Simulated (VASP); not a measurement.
Here is a VASP 6.6.1 calculation.

File POSCAR:

```
SnO
1.0
    3.1034067823      0.0000000000      0.0000000000
    0.0000000000      3.1034067823      0.0000000000
    0.0000000000      0.0000000000      3.1034067823
Sn O
1 1
Direct
    0.0000000000      0.0000000000      0.0000000000
    0.5000000000      0.5000000000      0.5000000000
```

The input INCAR.step1:

```
SYSTEM = SnO
PREC = Accurate ; ENCUT = 500
EDIFF = 1E-8 ; ISMEAR = 0
SIGMA = 0.01 ; LREAL = .False.
LASPH = .True. ; NELM = 80
ALGO = Normal ; LWAVE = .True.
LCHARG = .False.
```

The input INCAR.step2:

```
SYSTEM = SnO
PREC = Accurate ; ENCUT = 500
EDIFF = 1E-8 ; ISMEAR = 0
SIGMA = 0.01 ; LREAL = .False.
LASPH = .True. ; NELM = 1
ALGO = Exact ; LWAVE = .True.
LCHARG = .False. ; NBANDS = 70
LOPTICS = .True. ; ISTART = 1
```

The input INCAR.step3:

```
SYSTEM = SnO
PREC = Accurate ; ENCUT = 500
EDIFF = 1E-8 ; ISMEAR = 0
SIGMA = 0.01 ; LREAL = .False.
LASPH = .True. ; ALGO = EVGW0
LWAVE = .False. ; LCHARG = .False.
NELMGW = 1 ; NBANDS = 70
ENCUTGW = 80.0 ; NOMEGA = 48
PRECFOCK = Fast ; ISTART = 1
NBANDSGW = 18
```

Contents of KPOINTS:

```
Automatic mesh
0
Gamma
  4 4 4
  0 0 0
```

Potentials or basis: VASP PAW LDA potentials, release 64 (Sn_d_GW, O_GW).

Command:

```console
$ cat potpaw_LDA.64/Sn_d_GW/POTCAR potpaw_LDA.64/O_GW/POTCAR > POTCAR
$ cp INCAR.step1 INCAR
$ mpirun -np 1 vasp_std > vasp.out
$ cp INCAR.step2 INCAR
$ mpirun -np 1 vasp_std > vasp.out
$ cp INCAR.step3 INCAR
$ mpirun -np 1 vasp_std > vasp.out
```

(1) Estimate the quasiparticle gap.

(2) What does it give for the least direct quasiparticle gap?

(3) Estimate the band gap on the k mesh, mean-field level.

Answers

(1) 0.37 eV.

(2) 1.50 eV.

(3) 0.42 eV, indirect (least direct gap 1.23 eV).

Caveat: the k points lie up to 0.51 Å⁻¹ apart; screening cutoff and mesh are small and nothing is extrapolated, so the quasiparticle values aren't converged; spin-orbit coupling is left out, which moves the levels of the heavy elements.

Cost: the VASP run behind this (2 atoms in its input) took 85 s on one MPI rank of Intel Xeon 6975P-C (Granite Rapids). The host was shared with other jobs.

Checking the settings:

The output of the VASP run above holds a warning:

```
Automatic setting of frequency mesh for GW failed. Frequency mesh
properly not suitable for determining QP energies. Consider
increasing number of kpoints.
```

The frequency grid, with NOMEGA = 48 and OMEGAMAX left to VASP, is too coarse for a Kohn–Sham gap of 0.42 eV. The warning speaks of k-points, but it appears when OMEGAMAX/NOMEGA is more than about half the Kohn–Sham gap, and a denser frequency grid ends it on the same k mesh.

The run was repeated with these lines in the INCAR, and nothing else changed:

```
NOMEGA = 160
OMEGAMAX = 30
```

The warning no longer appears. A third run, with NOMEGA = 256, tests whether that is enough.

|  | first run | second run | third run |
| --- | --- | --- | --- |
| quasiparticle gap (eV) | 0.37 | 0.38 | 0.37 |
| least direct quasiparticle gap (eV) | 1.50 | 1.44 | 1.43 |

Here the coarse grid did little harm: the three values of the gap lie within 0.01 eV, and those of the direct gap within 0.07 eV. That could only be known by checking. The k mesh, the bands and the response cutoff are unchanged, so this says nothing about their convergence.

All runs used VASP 6.6.1, the later ones in a build with local bug fixes that don't change this comparison. The second took 149 s on one core of an Intel Xeon Platinum 8375C, on a shared host.
